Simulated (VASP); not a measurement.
Input of a VASP 6.6.1 run:

The input INCAR:

```
SYSTEM = SbW2
PREC = Accurate ; ENCUT = 600
EDIFF = 1E-6 ; ISMEAR = 1
SIGMA = 0.1 ; LREAL = .False.
LASPH = .True. ; NELM = 80
ALGO = Fast ; ISIF = 3
LWAVE = .False. ; LCHARG = .False.
GGA = PE ; IBRION = 2
NSW = 40 ; EDIFFG = -0.005
```

Contents of KPOINTS:

```
Automatic mesh
0
Gamma
  7 7 7
  0 0 0
```

The input POSCAR:

```
SbW2
1.0
    0.0000000000      3.1330100000      3.1330100000
    3.1330100000      0.0000000000      3.1330100000
    3.1330100000      3.1330100000      0.0000000000
Sb W
1 2
Direct
    0.5000000000      0.5000000000      0.5000000000
    0.2500000000      0.2500000000      0.2500000000
    0.7500000000      0.7500000000      0.7500000000
```

Potentials or basis: VASP PAW PBE potentials, release 64 (Sb, W_sv).

Command:

```sh
$ cat potpaw_PBE.64/Sb/POTCAR potpaw_PBE.64/W_sv/POTCAR > POTCAR
$ mpirun -np 1 vasp_std > vasp.out
```

Question: Estimate the relaxed volume.

Answer: 20.52 Å³/atom.

Question: What does it give for the space group after relaxing (to 0.05 Å)?

Answer: Fm-3m (No. 225).

Question: What does it give for the relaxed cell?

Answer: a = 4.432 Å, b = 4.432 Å, c = 4.432 Å, α = 60.00°, β = 60.00°, γ = 60.00°.

Final structure:
```xyz
3
Lattice="0.0000 3.1339 3.1339 3.1339 0.0000 3.1339 3.1339 3.1339 0.0000" Properties=species:S:1:pos:R:3 pbc="T T T"
Sb    3.1339    3.1339    3.1339
W     1.5670    1.5670    1.5670
W     4.7009    4.7009    4.7009
```

Caveat: the bands computed are all filled at some k points, so no gap is given. Spin-orbit coupling is left out, which matters for the levels of Sb, W.

Cost: the PBE cell relaxation behind this (3 atoms in its input) took 35 s of wall time on one MPI rank of Intel Xeon 6975P-C (Granite Rapids). The host was shared with other jobs, which can slow a run.

A closer look at the VASP input:

The output of the VASP run above holds a warning:

```
Your highest band is occupied at some k-points! Unless you are
performing a calculation for an insulator or semiconductor, without
unoccupied bands, you have included TOO FEW BANDS!! Please increase
the parameter NBANDS in file INCAR to ensure that the highest band
is unoccupied at all k-points. It is always recommended to include
a few unoccupied bands to accelerate the convergence of
molecular-dynamics runs (even for insulators or semiconductors),
since the presence of unoccupied bands improves wavefunction
prediction and helps to suppress 'band-crossings'.
```

With 20 bands the highest one wasn't always empty. A run without an empty band can't tell whether further states should be occupied, and if they should, its results are off.

The run was repeated with this line in the INCAR, and nothing else changed:

```
NBANDS = 28
```

The warning no longer appears.

|  | first run | second run |
| --- | --- | --- |
| relaxed volume per atom (Å³) | 20.52 | 20.52 |
| relaxed length of the first cell vector (Å) | 4.432 | 4.432 |

Here the values hardly move, which could only be known by checking.

Both runs used VASP 6.6.1, the later one in a build with local bug fixes. The second took 50 s on one core of an Intel Xeon 6975P-C, on a shared host.
